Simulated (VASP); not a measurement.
# PrBi: how cutoff and mesh change the relaxed cell, part 2 of 2

Aim: test the relaxed volume of PrBi against cutoff and mesh. The starting structure is a measured crystal structure from the Crystallography Open Database.

VASP 6.6.1.

Results so far: reference 33.01 Å³ an atom; a cutoff of 340 eV 32.84 Å³ an atom.

The database entry behind the starting cell differs from later determinations by our own check (0.1 to 0.3 % short, probably kX units), so it need not match the best structure at ambient conditions.

## (4) Relaxation with a 7×7×7 mesh

Level of this step: PBEsol, spin-polarised from a ferromagnetic start (one magnetic atom a cell); plane waves and PAW (Bi_d, Pr) (VASP).

Against step 2 the input has a 7×7×7 mesh.

INCAR

```
SYSTEM = PrBi
PREC = Accurate
ENCUT = 450
EDIFF = 1E-06
NELM = 150
ISMEAR = 1
SIGMA = 0.15
LREAL = .FALSE.
ALGO = Normal
GGA = PS
NBANDS = 21
ISPIN = 2
MAGMOM = 0 2
LMAXMIX = 6
AMIX = 0.2
BMIX = 1E-04
AMIX_MAG = 0.8
BMIX_MAG = 1E-04
LORBIT = 11
LWAVE = .FALSE.
LCHARG = .FALSE.
KPAR = 2
IBRION = 2
NSW = 50
ISIF = 3
EDIFFG = -0.01
```

POSCAR

```
PrBi
1.0
    0.0000000000      3.2240000000      3.2240000000
    3.2240000000      0.0000000000      3.2240000000
    3.2240000000      3.2240000000      0.0000000000
Bi Pr
1 1
Direct
    0.5000000000      0.5000000000      0.5000000000
    0.0000000000      0.0000000000      0.0000000000
```

KPOINTS

```
Automatic mesh
0
Gamma
7 7 7
0 0 0
```

The projector-augmented-wave data sets are Bi_d and Pr (PBE family, release 64).

Started as:

```console
mpirun -np 2 vasp_std
```

Output:

```text
[... set-up lines as in an earlier step ...]
 entering main loop
       N       E                     dE             d eps       ncg     rms          rms(c)
DAV:   1     0.282766348952E+03    0.28277E+03   -0.11766E+04  1861   0.225E+03
DAV:   2     0.230632875119E+02   -0.25970E+03   -0.25212E+03  2166   0.428E+02
DAV:   3    -0.116589226484E+02   -0.34722E+02   -0.33606E+02  2580   0.186E+02
DAV:   4    -0.135446601925E+02   -0.18857E+01   -0.18164E+01  3063   0.385E+01
[...]
DAV:  24    -0.119677744960E+02    0.24565E-05   -0.11485E-06  1622   0.185E-02    0.143E-02
DAV:  25    -0.119677770027E+02   -0.25066E-05   -0.51085E-07  1117   0.152E-02    0.816E-03
DAV:  26    -0.119677770813E+02   -0.78613E-07   -0.38271E-07  1122   0.913E-03
   1 F= -.11967777E+02 E0= -.11963773E+02  d E =-.119678E+02  mag=     2.0051
[...]
N       E                     dE             d eps       ncg     rms          rms(c)
DAV:   1    -0.122511573587E+02   -0.28338E+00   -0.38676E+00  2118   0.313E+01    0.566E+00
[...]
2 F= -.11969631E+02 E0= -.11966170E+02  d E =-.185385E-02  mag=     1.9938
 trial-energy change:   -0.001854  1 .order   -0.001817   -0.006038    0.002404
 step:   0.7205(harm=  0.7153)  dis= 0.00000  next Energy=   -11.969966 (dE=-0.219E-02)
[...]
N       E                     dE             d eps       ncg     rms          rms(c)
DAV:   1    -0.119946865631E+02   -0.25055E-01   -0.31770E-01  2012   0.898E+00    0.178E+00
DAV:   2    -0.119814825813E+02    0.13204E-01   -0.14080E-01  2435   0.560E+00    0.142E+00
DAV:   3    -0.119720103103E+02    0.94723E-02   -0.23349E-02  2750   0.226E+00    0.526E-01
DAV:   4    -0.119705936697E+02    0.14166E-02   -0.10834E-02  2676   0.128E+00    0.261E-01
DAV:   5    -0.119700821100E+02    0.51156E-03   -0.10210E-03  2808   0.518E-01    0.102E-01
DAV:   6    -0.119700074336E+02    0.74676E-04   -0.13220E-04  2484   0.124E-01    0.447E-02
DAV:   7    -0.119699885953E+02    0.18838E-04   -0.75190E-05  3247   0.759E-02    0.141E-02
DAV:   8    -0.119699878069E+02    0.78846E-06   -0.10073E-05  2812   0.258E-02    0.160E-02
DAV:   9    -0.119699885868E+02   -0.77988E-06   -0.98966E-06  2840   0.266E-02
   3 F= -.11969989E+02 E0= -.11966369E+02  d E =-.221151E-02  mag=     1.9968
[...]
reached required accuracy - stopping structural energy minimisation
```

Elapsed: 63 s, on 2 MPI ranks of AMD EPYC 9R14 (Zen 4), shared host; peak memory 0.41 GiB; 2.1 min of CPU time.

Parts of OUTCAR (step 4):

```text
  Total        0.0090551      0.0090551      0.0090551      0.0000000      0.0000000     -0.0000000
  in kB        0.2197576      0.2197576      0.2197576      0.0000000      0.0000000     -0.0000000
  external PRESSURE =       0.2197576 kB  Pullay stress =       0.0000000 kB

 POSITION                                       TOTAL-FORCE (eV/Angst)
 -----------------------------------------------------------------------------------
      3.20781      3.20781      3.20781        -0.000000      0.000000     -0.000000
      0.00000      0.00000      0.00000         0.000000     -0.000000      0.000000
 -----------------------------------------------------------------------------------
    total drift:                                0.000000     -0.000000      0.000000

  FREE ENERGIE OF THE ION-ELECTRON SYSTEM (eV)
  ---------------------------------------------------
  free  energy   TOTEN  =       -11.9699885868 eV

  energy  without entropy=      -11.9591311722  energy(sigma->0) =      -11.96636945

 magnetization (x)
# of ion       s       p       d       f       tot
--------------------------------------------------
    1       -0.004  -0.075   0.003   0.000  -0.076
    2       -0.014  -0.041   0.022   1.963   1.930
--------------------------------------------------
tot         -0.018  -0.116   0.025   1.963   1.853

[... 1 part as in an earlier step ...]

[... 3 further parts left out ...]
[key lines of the parts left out:]
E-fermi :   6.1440
```

With a 7×7×7 mesh the cell ends at 33.009 Å³ an atom, -0.01 % from the reference.

## (5) Relaxation with a cutoff of 600 eV

Against step 2 the input has ENCUT = 600.

Changes to INCAR since step 4:

```diff
@@ -2,3 +2,3 @@
 PREC = Accurate
-ENCUT = 450
+ENCUT = 600
 EDIFF = 1E-06
```

POSCAR is that of step 4.

KPOINTS

```
Automatic mesh
0
Gamma
12 12 12
0 0 0
```

Started as:

```console
mpirun -np 2 vasp_std
```

Output:

```text
[... set-up lines as in an earlier step ...]
 entering main loop
       N       E                     dE             d eps       ncg     rms          rms(c)
DAV:   1     0.299875849719E+03    0.29988E+03   -0.13793E+04  6536   0.281E+03
DAV:   2     0.286808415264E+02   -0.27120E+03   -0.26131E+03  7667   0.445E+02
DAV:   3    -0.112203852841E+02   -0.39901E+02   -0.38458E+02  9326   0.200E+02
DAV:   4    -0.135129598872E+02   -0.22926E+01   -0.22013E+01 10808   0.439E+01
[...]
DAV:  25    -0.118995997550E+02   -0.24687E-05   -0.35544E-06  6639   0.246E-02    0.802E-02
DAV:  26    -0.118995978703E+02    0.18847E-05   -0.68744E-06  9502   0.320E-02    0.132E-02
DAV:  27    -0.118995970344E+02    0.83584E-06   -0.15262E-06  4054   0.119E-02
   1 F= -.11899597E+02 E0= -.11877386E+02  d E =-.118996E+02  mag=     2.0214
[...]
N       E                     dE             d eps       ncg     rms          rms(c)
DAV:   1    -0.127114955318E+02   -0.81190E+00   -0.10255E+01  7574   0.515E+01    0.100E+01
[...]
DAV:  21    -0.119040199500E+02   -0.35466E-06   -0.28427E-07  3429   0.124E-02
   2 F= -.11904020E+02 E0= -.11883873E+02  d E =-.442292E-02  mag=     2.0145
 trial-energy change:   -0.004423  1 .order   -0.004260   -0.015879    0.007358
 step:   0.6923(harm=  0.6833)  dis= 0.00000  next Energy=   -11.905147 (dE=-0.555E-02)
[...]
N       E                     dE             d eps       ncg     rms          rms(c)
DAV:   1    -0.119889580075E+02   -0.84938E-01   -0.10095E+00  7035   0.165E+01    0.367E+00
DAV:   2    -0.119678803452E+02    0.21078E-01   -0.48630E-01  8686   0.121E+01    0.348E+00
DAV:   3    -0.119131155495E+02    0.54765E-01   -0.96239E-02  9525   0.500E+00    0.117E+00
DAV:   4    -0.119092523774E+02    0.38632E-02   -0.48226E-02 10038   0.291E+00    0.734E-01
[...]
DAV:  13    -0.119051218152E+02   -0.42524E-05   -0.63041E-06  9060   0.293E-02    0.351E-02
DAV:  14    -0.119051248866E+02   -0.30714E-05   -0.13103E-05 10335   0.552E-02    0.113E-02
DAV:  15    -0.119051250903E+02   -0.20366E-06   -0.26905E-06  7231   0.144E-02
   3 F= -.11905125E+02 E0= -.11884339E+02  d E =-.552806E-02  mag=     2.0169
[...]
reached required accuracy - stopping structural energy minimisation
```

The job ended after 7.7 min (2 MPI ranks; peak memory 0.77 GiB).

From OUTCAR (step 5):

```text
  Total        0.0077417      0.0077417      0.0077417      0.0000000      0.0000000      0.0000000
  in kB        0.1894794      0.1894794      0.1894794      0.0000000      0.0000000      0.0000000
  external PRESSURE =       0.1894794 kB  Pullay stress =       0.0000000 kB

 POSITION                                       TOTAL-FORCE (eV/Angst)
 -----------------------------------------------------------------------------------
      3.19878      3.19878      3.19878        -0.000000      0.000000      0.000000
     -0.00000      0.00000      0.00000         0.000000     -0.000000     -0.000000
 -----------------------------------------------------------------------------------
    total drift:                                0.000000      0.000000      0.000000

  FREE ENERGIE OF THE ION-ELECTRON SYSTEM (eV)
  ---------------------------------------------------
  free  energy   TOTEN  =       -11.9051250903 eV

  energy  without entropy=      -11.8427678988  energy(sigma->0) =      -11.88433936

 magnetization (x)
# of ion       s       p       d       f       tot
--------------------------------------------------
    1       -0.005  -0.082   0.005   0.000  -0.082
    2       -0.014  -0.039   0.025   1.959   1.932
--------------------------------------------------
tot         -0.019  -0.120   0.030   1.959   1.850

[... 2 parts as in an earlier step ...]

[... 2 further parts left out ...]
[key lines of the parts left out:]
E-fermi :   6.2233
```

With a cutoff of 600 eV the cell ends at 32.731 Å³ an atom, -0.86 % from the reference.

## (6) Relaxation with an 18×18×18 mesh

Against step 2 the input has an 18×18×18 mesh.

Changes to INCAR since step 5:

```diff
@@ -2,3 +2,3 @@
 PREC = Accurate
-ENCUT = 600
+ENCUT = 450
 EDIFF = 1E-06
```

POSCAR is that of step 5.

KPOINTS

```
Automatic mesh
0
Gamma
18 18 18
0 0 0
```

Started as:

```console
mpirun -np 2 vasp_std
```

Output:

```text
[... set-up lines as in an earlier step ...]
 entering main loop
       N       E                     dE             d eps       ncg     rms          rms(c)
DAV:   1     0.277296996762E+03    0.27730E+03   -0.11728E+04 17969   0.224E+03
DAV:   2     0.214939209875E+02   -0.25580E+03   -0.24857E+03 21400   0.425E+02
DAV:   3    -0.117204451854E+02   -0.33214E+02   -0.31999E+02 25086   0.179E+02
DAV:   4    -0.135504467005E+02   -0.18300E+01   -0.17584E+01 29451   0.381E+01
[...]
DAV:  45    -0.119701570706E+02   -0.86957E-04   -0.13779E-05 27001   0.432E-02    0.375E-02
DAV:  46    -0.119701717576E+02   -0.14687E-04   -0.31780E-06 18793   0.220E-02    0.263E-02
DAV:  47    -0.119701716189E+02    0.13871E-06   -0.62313E-07 12430   0.958E-03
   1 F= -.11970172E+02 E0= -.11966285E+02  d E =-.119702E+02  mag=     2.0188
[...]
N       E                     dE             d eps       ncg     rms          rms(c)
DAV:   1    -0.122852499991E+02   -0.31508E+00   -0.42919E+00 20206   0.330E+01    0.586E+00
[...]
DAV:  11    -0.119718446709E+02   -0.26182E-06   -0.64481E-06 22813   0.245E-02
   2 F= -.11971845E+02 E0= -.11968608E+02  d E =-.167305E-02  mag=     2.0134
 trial-energy change:   -0.001673  1 .order   -0.001958   -0.006695    0.002779
 step:   0.6666(harm=  0.7067)  dis= 0.00000  next Energy=   -11.972319 (dE=-0.215E-02)
[...]
N       E                     dE             d eps       ncg     rms          rms(c)
DAV:   1    -0.120088025076E+02   -0.36958E-01   -0.50301E-01 19202   0.113E+01    0.210E+00
DAV:   2    -0.119866094897E+02    0.22193E-01   -0.18779E-01 23631   0.673E+00    0.156E+00
DAV:   3    -0.119755210027E+02    0.11088E-01   -0.28300E-02 26082   0.253E+00    0.617E-01
DAV:   4    -0.119731773274E+02    0.23437E-02   -0.15404E-02 25906   0.151E+00    0.285E-01
[...]
DAV:   8    -0.119723757154E+02    0.22108E-05   -0.19160E-05 28695   0.425E-02    0.187E-02
DAV:   9    -0.119723773475E+02   -0.16321E-05   -0.10330E-05 29517   0.240E-02    0.721E-03
DAV:  10    -0.119723772256E+02    0.12193E-06   -0.12620E-06 12779   0.123E-02
   3 F= -.11972377E+02 E0= -.11968934E+02  d E =-.220561E-02  mag=     2.0153
[...]
reached required accuracy - stopping structural energy minimisation
```

It took 12 min on 2 MPI ranks; peak memory 0.97 GiB.

From OUTCAR (step 6):

```text
  Total       -0.0080500     -0.0080500     -0.0080500      0.0000000      0.0000000     -0.0000000
  in kB       -0.1952901     -0.1952901     -0.1952901      0.0000000      0.0000000     -0.0000000
  external PRESSURE =      -0.1952901 kB  Pullay stress =       0.0000000 kB

 POSITION                                       TOTAL-FORCE (eV/Angst)
 -----------------------------------------------------------------------------------
      3.20823      3.20823      3.20823         0.000000      0.000000      0.000000
      0.00000      0.00000      0.00000        -0.000000     -0.000000     -0.000000
 -----------------------------------------------------------------------------------
    total drift:                                0.000000     -0.000000      0.000000

  FREE ENERGIE OF THE ION-ELECTRON SYSTEM (eV)
  ---------------------------------------------------
  free  energy   TOTEN  =       -11.9723772256 eV

  energy  without entropy=      -11.9620478047  energy(sigma->0) =      -11.96893409

 magnetization (x)
# of ion       s       p       d       f       tot
--------------------------------------------------
    1       -0.004  -0.073   0.004   0.000  -0.073
    2       -0.014  -0.041   0.024   1.968   1.937
--------------------------------------------------
tot         -0.019  -0.113   0.027   1.968   1.863

[... 1 part as in an earlier step ...]

[... 3 further parts left out ...]
[key lines of the parts left out:]
E-fermi :   6.1477
```

With an 18×18×18 mesh the cell ends at 33.022 Å³ an atom, +0.02 % from the reference.

## (7) Comparison

| run | volume (Å³/atom) | change (%) | pressure left (GPa) | core minutes |
| --- | --- | --- | --- | --- |
| reference | 33.014 | - | -0.01 | 8.23 |
| a cutoff of 340 eV | 32.841 | -0.52 | -0.02 | 5.67 |
| a 7×7×7 mesh | 33.009 | -0.01 | 0.02 | 2.1 |
| a cutoff of 600 eV | 32.731 | -0.86 | 0.02 | 15.5 |
| an 18×18×18 mesh | 33.022 | 0.02 | -0.02 | 23.8 |

Core minutes are wall time times ranks, summed over the relaxations behind a row (those for a bulk modulus apart), on shared hosts.

## (8) Summary of results

```
volume of the reference                          : 33.01 Å³/atom
volume against the reference, a cutoff of 340 eV : -0.52 %
volume against the reference, a 7×7×7 mesh       : -0.01 %
volume against the reference, a cutoff of 600 eV : -0.86 %
volume against the reference, an 18×18×18 mesh   : +0.02 %
```

In words: The volume moves most with a cutoff of 600 eV: -0.86 % against the reference (450 eV, 12×12×12 mesh). On finer settings it changes by -0.86 % with a cutoff of 600 eV and +0.02 % with an 18×18×18 mesh. The relaxations stop with up to 0.02 GPa left, which at a bulk modulus of 50 GPa, to name a scale, is 0.04 % of the volume. A change this large on a finer setting means that the reference isn't converged, that its relaxation stopped early along a soft direction, or that the runs ended in different electronic states. A cell that shrinks at the lower cutoff is the usual mark of Pulay stress, the error that a plane-wave basis makes when it is kept while the volume changes. Further runs on this material are not shown.

## Going back: LASPH was left off

The input of the cell relaxation in step 5 doesn't set LASPH, which is off by default. Inside the PAW spheres, exchange and correlation then miss part of what the density's non-spherical shape contributes. That usually matters most for d and f shells, such as those of Pr, and VASP doesn't warn of it.

The rerun turns LASPH on. Its thresholds are tighter too, and the first input is also run with tightened thresholds, to tell their effect from the setting's. Changes to INCAR:

```diff
-EDIFF = 1E-06
+EDIFF = 1E-08
-NELM = 150
+NELM = 300
-NSW = 50
+NSW = 200
-EDIFFG = -0.01
+EDIFFG = -0.0035
+LASPH = .TRUE.
```

Started by `mpirun -np 2 vasp_std`, it ends with:

```text
DAV:   8    -0.120567403046E+02    0.21711E-07   -0.91332E-09  4354   0.112E-03    0.977E-04
DAV:   9    -0.120567402068E+02    0.97813E-07   -0.31366E-08  7581   0.158E-03    0.229E-04
DAV:  10    -0.120567402005E+02    0.62769E-08   -0.26643E-09  3392   0.691E-04
   6 F= -.12056740E+02 E0= -.12049597E+02  d E =-.156657E+00  mag=     2.0268
 curvature:  -0.34 expect dE=-0.143E-07 dE for cont linesearch -0.143E-07
 trial: gam= 0.00000 g(F)=  0.223E-58 g(S)=  0.421E-07 ort =-0.253E-04 (trialstep = 0.860E+00)
 search vector abs. value=  0.422E-07
 reached required accuracy - stopping structural energy minimisation
```

The runs of the test:

| run | LASPH | volume (Å³/atom) | largest atomic moment (μB) | wall time |
| --- | --- | --- | --- | --- |
| first run | off | 32.731 | 1.932 | 7.7 min |
| tighter thresholds | off | 32.727 | 1.932 | 11 min |
| rerun | on | 33.181 | 1.951 | 13 min |

The first run was on 2 MPI ranks of AMD EPYC 9R14 (Zen 4), shared host. The new runs used another build of VASP 6.6.1, on 2 MPI ranks of AMD EPYC (Zen 4) in a virtual machine, shared host.

The same test was made on these other runs of the study:

| run | quantity | first | rerun | wall time, on various hosts |
| --- | --- | --- | --- | --- |
| PBEsol cell relaxation, 12×12×12 mesh, ENCUT 450 eV | volume (Å³/atom) | 33.014 | 33.092 | 4.1 min (2 ranks) → 4.1 min (2 ranks) |
| PBEsol cell relaxation, 12×12×12 mesh, ENCUT 340 eV | volume (Å³/atom) | 32.841 | 32.891 | 2.8 min (2 ranks) → 3.2 min (2 ranks) |
| PBEsol cell relaxation, 7×7×7 mesh, ENCUT 450 eV (step 4) | volume (Å³/atom) | 33.009 | 33.134 | 63 s (2 ranks) → 2 min (2 ranks) |
|  | moment of the cell (μB) | 1.997 | 2.016 |  |
| PBEsol cell relaxation, 18×18×18 mesh, ENCUT 450 eV (step 6) | volume (Å³/atom) | 33.022 | 33.113 | 12 min (2 ranks) → 8 min (4 ranks) |
|  | largest atomic moment (μB) | 1.937 | 1.947 |  |

The volume goes from 32.731 to 33.181 Å³/atom (+1.4 %). An open f shell has many self-consistent states close together, and a small change of settings can tip a run from one into another. So part of these changes can be a change of state, and no run here is shown to hold the lowest.

[Lines on the potential files, build, host, timing and source positions are cut from VASP's logs without a mark.]

[Logs are printed without paths, hosts, clocks, repeated set-up lines and the standing remarks that a program may print on its own settings, such as how far it seeks lower states.]

[Hosts, paths, dates, database ids (printed as entryN), source tags and the programs' standing remarks are cut or masked in the printed files.]
